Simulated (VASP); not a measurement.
# GW on KI: a test of the settings, part 2 of 2

Aim: test the GW correction to the gap of KI. The starting structure is a measured crystal structure from the Crystallography Open Database. Cell and atoms stay as given.

VASP 6.6.1.

Results so far: G0W0 (response cutoff 100 eV, 3×3×3 mesh) 5.91 eV; G0W0 (response cutoff 160 eV, 3×3×3 mesh) 6.05 eV; G0W0 (response cutoff 240 eV, 3×3×3 mesh) 6.10 eV.

## 5. GW0 with iterated eigenvalues (response cutoff 160 eV, 3×3×3 mesh)

Level of this step: evGW0 on LDA; plane waves and PAW (I_GW, K_sv_GW) (VASP).

It reads the orbitals and their derivatives (WAVECAR and WAVEDER) of a run with the empty bands, which follows a ground-state run; neither is shown.

INCAR

```
SYSTEM = KI
PREC = Accurate
ENCUT = 300
ISMEAR = 0
SIGMA = 0.01
LREAL = .FALSE.
GGA = CA
NBANDS = 404
ALGO = EVGW0
NELMGW = 4
ENCUTGW = 160
NOMEGA = 40
PRECFOCK = Fast
NBANDSGW = 16
LWAVE = .FALSE.
LCHARG = .FALSE.
```

POSCAR

```
KI
1.0
    0.0000000000      3.5245500000      3.5245500000
    3.5245500000      0.0000000000      3.5245500000
    3.5245500000      3.5245500000      0.0000000000
I K
1 1
Direct
    0.5000000000      0.5000000000      0.5000000000
    0.0000000000      0.0000000000      0.0000000000
```

KPOINTS

```
Automatic mesh
0
Gamma
3 3 3
0 0 0
```

The projector-augmented-wave data sets are I_GW and K_sv_GW (LDA family, release 64).

Command:

```
> mpirun -np 4 vasp_std
```

What it wrote:

```text
[banner, memory and clock lines left out]
running    4 mpi-ranks, on    1 nodes
[...]
[... a notice as in an earlier step ...]

 LDA part: xc-table for (Slater(with rela. corr.)+CA(PZ))
 , standard interpolation
 found WAVECAR, reading the header
 POSCAR, INCAR and KPOINTS ok, starting setup
[...]
reading WAVECAR
 the WAVECAR file was read successfully
 initial charge from wavefunction
 available memory per node:    248.98 GB, setting MAXMEM to    254950

 The Fermi energy was updated, please check that it is located mid-gap
 values below the HOMO (VB) or above the LUMO (CB) will cause erroneous energies
 E-fermi :   2.1559

 calculate exact exchange contribution
 the WAVEDER file was read successfully
energies w=
    0.000    0.000    1.183    0.000    2.359    0.000    3.522    0.000
    4.667    0.000    5.789    0.000    6.888    0.000    7.962    0.000
    9.013    0.000   10.042    0.000   11.053    0.000   12.050    0.000
[...]
calculate QP shifts <psi_nk| G(iteration)W_0 |psi_nk>: iteration 3
 allocating  10 responsefunctions rank=   420
 shmem allocating  40 responsefunctions rank=   420
 response function shared by NCSHMEM nodes    1
 Doing           10  frequencies on each core in blocks of           40
NQ=   1    0.0000    0.0000    0.0000,
|.........|.........|.........|.........|.........|.........|.........|.........
 performed        222000 updates of chi_q(r,r)
 total number of BLAS operations        301.06 Gflops
NQ=   2    0.3333    0.0000    0.0000,
|.........|.........|.........|.........|.........|.........|.........|.........
 performed        690000 updates of chi_q(r,r)
 total number of BLAS operations        903.64 Gflops
NQ=   3    0.3333    0.3333    0.0000,
|.........|.........|.........|.........|.........|.........|.........|.........
 performed       1106000 updates of chi_q(r,r)
 total number of BLAS operations       1488.89 Gflops
NQ=   4   -0.3333    0.3333    0.0000,
|.........|.........|.........|.........|.........|.........|.........|.........
 performed       1600000 updates of chi_q(r,r)
 total number of BLAS operations       2131.09 Gflops
 resolving degeneracies of screened two electron integrals

 calculate QP shifts <psi_nk| G(iteration)W_0 |psi_nk>: iteration 4
 entering main loop
```

The job ended after 90 s (4 MPI ranks of Intel Xeon 6975P-C (Granite Rapids), shared host; peak memory 1.3 GiB).

OUTCAR, selected parts (step 5):

```text
 QP shifts <psi_nk| G(iteration)W_0 |psi_nk>: iteration 2
 k-point   1 :       0.0000    0.0000    0.0000
  band No. old QP-enery  QP-energies   sigma(KS)   T+V_ion+V_H  V^pw_x(r,r')   Z            occupation Imag(sigma)
    ...
      5     -11.6439     -11.9935     -14.2066       2.0921     -18.9687       0.7427       2.0000       1.3943
      6      -1.1887      -1.4426     -13.1288      11.6171     -14.2464       0.7859       2.0000       0.1426
      7      -1.1887      -1.4426     -13.1288      11.6171     -14.2464       0.7859       2.0000       0.1426
      8      -1.1887      -1.4426     -13.1288      11.6171     -14.2464       0.7859       2.0000       0.1426
      9       4.8586       4.9838      -6.0186      11.0290      -2.9475       0.8250       0.0000      -0.1289
     10       7.8927       8.0680      -6.5955      14.7043      -3.2846       0.8116       0.0000      -0.1581
     11       7.8927       8.0680      -6.5955      14.7043      -3.2846       0.8116       0.0000      -0.1581
     12       7.8927       8.0680      -6.5955      14.7043      -3.2846       0.8116       0.0000      -0.1581
    ...

 QP shifts <psi_nk| G(iteration)W_0 |psi_nk>: iteration 3
 k-point   1 :       0.0000    0.0000    0.0000
  band No. old QP-enery  QP-energies   sigma(KS)   T+V_ion+V_H  V^pw_x(r,r')   Z            occupation Imag(sigma)
    ...
      5     -11.9935     -12.0681     -14.1861       2.0921     -18.9687       0.7423       2.0000       1.4108
      6      -1.4426      -1.4862     -13.1151      11.6171     -14.2464       0.7870       2.0000       0.1436
      7      -1.4426      -1.4862     -13.1151      11.6171     -14.2464       0.7870       2.0000       0.1436
      8      -1.4426      -1.4862     -13.1151      11.6171     -14.2464       0.7870       2.0000       0.1436
      9       4.9838       4.9997      -6.0259      11.0290      -2.9475       0.8256       0.0000      -0.1295
     10       8.0680       8.0910      -6.6079      14.7043      -3.2846       0.8112       0.0000      -0.1592
     11       8.0680       8.0910      -6.6079      14.7043      -3.2846       0.8112       0.0000      -0.1592
     12       8.0680       8.0910      -6.6079      14.7043      -3.2846       0.8112       0.0000      -0.1592
    ...

 QP shifts <psi_nk| G(iteration)W_0 |psi_nk>: iteration 4
 k-point   1 :       0.0000    0.0000    0.0000
  band No. old QP-enery  QP-energies   sigma(KS)   T+V_ion+V_H  V^pw_x(r,r')   Z            occupation Imag(sigma)
    ...
      5     -12.0681     -12.0834     -14.1808       2.0921     -18.9687       0.7426       2.0000       1.4160
      6      -1.4862      -1.4939     -13.1130      11.6171     -14.2464       0.7875       2.0000       0.1437
      7      -1.4862      -1.4939     -13.1130      11.6171     -14.2464       0.7875       2.0000       0.1437
      8      -1.4862      -1.4939     -13.1130      11.6171     -14.2464       0.7875       2.0000       0.1437
      9       4.9997       5.0015      -6.0271      11.0290      -2.9475       0.8256       0.0000      -0.1295
     10       8.0910       8.0939      -6.6097      14.7043      -3.2846       0.8112       0.0000      -0.1595
     11       8.0910       8.0939      -6.6097      14.7043      -3.2846       0.8112       0.0000      -0.1595
     12       8.0910       8.0939      -6.6097      14.7043      -3.2846       0.8112       0.0000      -0.1595
    ...

[... 3 parts as in an earlier step ...]

[... 1 further part left out ...]
[key lines of the parts left out:]
E-fermi :   2.1559
```

GW0 with iterated eigenvalues (response cutoff 160 eV, 3×3×3 mesh): the quasiparticle gap on this mesh is 6.495 eV, +2.876 eV from the LDA gap on the same points, with 404 bands.

## 6. G0W0 (response cutoff 100 eV, 4×4×4 mesh)

It reads the orbitals and their derivatives (WAVECAR and WAVEDER) of a run with the empty bands, which follows a ground-state run; neither is shown.

INCAR, as its differences from that of step 5:

```diff
@@ -7,6 +7,6 @@
 GGA = CA
-NBANDS = 404
+NBANDS = 200
 ALGO = EVGW0
-NELMGW = 4
-ENCUTGW = 160
+NELMGW = 1
+ENCUTGW = 100
 NOMEGA = 40
```

POSCAR is that of step 5.

KPOINTS

```
Automatic mesh
0
Gamma
4 4 4
0 0 0
```

Command:

```
> mpirun -np 4 vasp_std
```

What it wrote:

```text
[banner, memory and clock lines left out]
running    4 mpi-ranks, on    1 nodes
[...]
[... a notice as in an earlier step ...]

 LDA part: xc-table for (Slater(with rela. corr.)+CA(PZ))
 , standard interpolation
 found WAVECAR, reading the header
 POSCAR, INCAR and KPOINTS ok, starting setup
[...]
reading WAVECAR
 the WAVECAR file was read successfully
 initial charge from wavefunction
 available memory per node:    246.19 GB, setting MAXMEM to    252102

 The Fermi energy was updated, please check that it is located mid-gap
 values below the HOMO (VB) or above the LUMO (CB) will cause erroneous energies
 E-fermi :   2.1497

 calculate exact exchange contribution
 the WAVEDER file was read successfully
energies w=
    0.000    0.000    1.179    0.000    2.351    0.000    3.511    0.000
    4.652    0.000    5.771    0.000    6.866    0.000    7.937    0.000
    8.985    0.000   10.012    0.000   11.020    0.000   12.014    0.000
[...]
total number of BLAS operations        335.52 Gflops
NQ=   4    0.2500    0.2500    0.0000,
|.........|.........|.........|.........|.........|.........|.........|.........
 performed       1521000 updates of chi_q(r,r)
 total number of BLAS operations        477.00 Gflops
NQ=   5    0.5000    0.2500    0.0000,
|.........|.........|.........|.........|.........|.........|.........|.........
 performed       2101000 updates of chi_q(r,r)
 total number of BLAS operations        657.26 Gflops
NQ=   6   -0.2500    0.2500    0.0000,
|.........|.........|.........|.........|.........|.........|.........|.........
 performed       2617000 updates of chi_q(r,r)
 total number of BLAS operations        816.03 Gflops
NQ=   7    0.5000    0.5000    0.0000,
|.........|.........|.........|.........|.........|.........|.........|.........
 performed       2954000 updates of chi_q(r,r)
 total number of BLAS operations        930.57 Gflops
NQ=   8   -0.2500    0.5000    0.2500,
|.........|.........|.........|.........|.........|.........|.........|.........
 performed       3393000 updates of chi_q(r,r)
 total number of BLAS operations       1071.31 Gflops
 resolving degeneracies of screened two electron integrals

 calculate QP shifts <psi_nk| G(iteration)W_0 |psi_nk>: iteration 1
 entering main loop
```

Wall time 25 s (4 MPI ranks); peak memory 0.89 GiB.

Parts of OUTCAR (step 6):

```text
 QP shifts <psi_nk| G(iteration)W_0 |psi_nk>: iteration 1
 for sc-GW calculations column KS-energies equals QP-energies in previous step
 and V_xc(KS)=  KS-energies - (<T + V_ion + V_H > + <T+V_H+V_ion>^1  + <V_x>^1)
 k-point   1 :       0.0000    0.0000    0.0000
  band No.  KS-energies  QP-energies   sigma(KS)   V_xc(KS)     V^pw_x(r,r')   Z            occupation Imag(sigma)
    ...
      5     -10.2441     -11.3707     -13.8595     -12.3248     -18.9689       0.7341       2.0000       1.4294
      6       0.3368      -0.9939     -12.9562     -11.2711     -14.1777       0.7897       2.0000       0.1328
      7       0.3368      -0.9939     -12.9562     -11.2711     -14.1777       0.7897       2.0000       0.1328
      8       0.3368      -0.9939     -12.9562     -11.2711     -14.1777       0.7897       2.0000       0.1328
      9       3.9625       4.9260      -5.9029      -7.0664      -3.0307       0.8281       0.0000      -0.1199
     10       6.6236       7.9715      -6.4346      -8.0799      -3.3071       0.8193       0.0000      -0.1461
     11       6.6236       7.9715      -6.4346      -8.0799      -3.3071       0.8193       0.0000      -0.1461
     12       6.6236       7.9715      -6.4346      -8.0799      -3.3071       0.8193       0.0000      -0.1461
    ...

[... 1 part as in an earlier step ...]

[... 2 further parts left out ...]
[key lines of the parts left out:]
E-fermi :   2.1497
```

G0W0 (response cutoff 100 eV, 4×4×4 mesh): the quasiparticle gap on this mesh is 5.920 eV, +2.294 eV from the LDA gap on the same points, with 200 bands.

## 7. Comparison

| run | LDA gap on the mesh (eV) | GW gap (eV) | correction (eV) | bands |
| --- | --- | --- | --- | --- |
| G0W0 (response cutoff 100 eV, 3×3×3 mesh) | 3.62 | 5.909 | 2.29 | 200 |
| G0W0 (response cutoff 160 eV, 3×3×3 mesh) | 3.62 | 6.047 | 2.428 | 404 |
| G0W0 (response cutoff 240 eV, 3×3×3 mesh) | 3.62 | 6.097 | 2.478 | 740 |
| GW0 with iterated eigenvalues (response cutoff 160 eV, 3×3×3 mesh) | 3.62 | 6.495 | 2.876 | 404 |
| G0W0 (response cutoff 100 eV, 4×4×4 mesh) | 3.626 | 5.92 | 2.294 | 200 |

## 8. Summary of results

* gap, G0W0 (response cutoff 100 eV, 3×3×3 mesh): 5.909 eV
* gap, G0W0 (response cutoff 160 eV, 3×3×3 mesh): 6.047 eV
* gap, G0W0 (response cutoff 240 eV, 3×3×3 mesh): 6.097 eV
* gap, GW0 with iterated eigenvalues (response cutoff 160 eV, 3×3×3 mesh): 6.495 eV
* gap, G0W0 (response cutoff 100 eV, 4×4×4 mesh): 5.920 eV

What this shows: The correction to the LDA gap of KI is +2.290 eV at a response cutoff of 100 eV, +2.428 eV at a response cutoff of 160 eV, +2.478 eV at a response cutoff of 240 eV. The number of bands rises with the cutoff. On a 4×4×4 mesh in place of 3×3×3 the correction is +2.294 eV against +2.290 eV. Iterating the eigenvalues in G raises the gap by +0.448 eV. Spin-orbit coupling is left out, which with elements this heavy can change the gap by tenths of an eV or more. From a response cutoff of 160 to 240 eV the correction still moves by +0.050 eV, so cutoff and bands aren't shown to be converged. The LDA gap along the bands, from another run on this structure, is 3.632 eV. On the 3×3×3 mesh it is 3.620 eV, so this mesh comes close to the edges. On the 4×4×4 mesh it is 3.626 eV, so this mesh comes close to the edges. Further runs on this material are not shown.

## Correction: the frequency grid was too coarse

One setting of the run of step 5 needs a second look, although the log doesn't warn of it: the frequency grid. The input set NOMEGA = 40 and nothing else about the grid, which reaches 247 eV with a spacing of 1.03 eV near 10 eV. A coarse grid also brings a wide broadening, because the default CSHIFT goes as OMEGAMAX/NOMEGA, and that shifts the quasiparticle levels.

The cure is more frequencies, with the end of the grid's dense part (OMEGAMAX) set by hand. CSHIFT is fixed as well, or the broadening would change with every grid. After a fresh ground state and empty bands, the GW step runs with these changes:

```diff
-NOMEGA = 40
+NOMEGA = 384
+MAXMEM = 1400
+OMEGAMAX = 30
+CSHIFT = 0.2
```

MAXMEM only caps each rank's memory. Started by `mpirun -np 4 vasp_std`, it gives these band edges in OUTCAR:

```text
 k-point   1 :       0.0000    0.0000    0.0000
  band No. old QP-enery  QP-energies   sigma(KS)   T+V_ion+V_H  V^pw_x(r,r')   Z            occupation Imag(sigma)
    ...
      8      -1.4698      -1.4760     -13.0948      11.6171     -14.2464       0.7865       2.0000       0.0305
      9       4.9687       4.9712      -6.0573      11.0290      -2.9475       0.8315       0.0000      -0.0372
```

The series that tests it:

| run | NOMEGA | OMEGAMAX (eV) | CSHIFT (eV) | spacing near 10 eV (eV) | gap (eV) | wall time |
| --- | --- | --- | --- | --- | --- | --- |
| first run | 40 | default | default | 1.03 | 6.495 | 90 s |
| the same again | 40 | default | default | 1.03 | 6.495 | 3 min |
| test | 192 | 30 | 0.4 | 0.30 | 6.460 | 4.8 min |
| test | 192 | 30 | 0.2 | 0.30 | 6.442 | 4.9 min |
| rerun | 384 | 30 | 0.2 | 0.15 | 6.447 | 7.2 min |

Doubling the grid from 192 to 384 points moves the gap by 5 meV. Halving the broadening from 0.4 to 0.2 eV moves it by 18 meV. The rerun is thus converged in the frequency integration to about 0.02 eV. The first run was on 4 MPI ranks of Intel Xeon 6975P-C (Granite Rapids), shared host. The new runs used another build of VASP 6.6.1, on 4 MPI ranks of AMD EPYC (Zen 3) in a virtual machine, shared host.

Each of these GW runs was repeated in this way:

| run | first gap (eV) | rerun (eV) | change (eV) | NOMEGA | last doubling (eV) | wall time, on various hosts |
| --- | --- | --- | --- | --- | --- | --- |
| G0W0 on LDA, 200 bands, ENCUTGW 100 eV, 3×3×3 mesh | 5.909 | 5.877 | -0.032 | 40 → 384 | -0.006 | 7.2 s (4 ranks) → 32 s (4 ranks) |
| G0W0 on LDA, 404 bands, ENCUTGW 160 eV, 3×3×3 mesh | 6.047 | 6.011 | -0.036 | 40 → 384 | -0.008 | 24 s (4 ranks) → 2.6 min (4 ranks) |
| evGW0 on LDA, 404 bands, ENCUTGW 160 eV, 3×3×3 mesh (step 5) | 6.495 | 6.447 | -0.048 | 40 → 384 | +0.005 | 90 s (4 ranks) → 7.2 min (4 ranks) |
| G0W0 on LDA, 740 bands, ENCUTGW 240 eV, 3×3×3 mesh | 6.097 | 6.059 | -0.038 | 40 → 768 | 0.000 | 92 s (4 ranks) → 9.9 min (20 ranks) |
| G0W0 on LDA, 200 bands, ENCUTGW 100 eV, 4×4×4 mesh (step 6) | 5.920 | 5.892 | -0.028 | 40 → 384 | -0.002 | 25 s (4 ranks) → 66 s (8 ranks) |

The coarse grids put every gap too high, by 0.03 to 0.05 eV. The reruns' values replace them. Differences between these gaps change by up to 0.020 eV. Any other number above that rests on the quasiparticle levels is still that of the coarse grid. Convergence in the bands, the response cutoff and the k mesh is a separate matter, which this test doesn't settle.

[Lines on the potential files, build, host, timing and source positions are cut from VASP's logs without a mark.]

[Logs are printed without paths, hosts, clocks, repeated set-up lines and the standing remarks that a program may print on its own settings, such as how far it seeks lower states.]

[Hosts, paths, dates, database ids (printed as entryN), source tags and the programs' standing remarks are cut or masked in the printed files.]
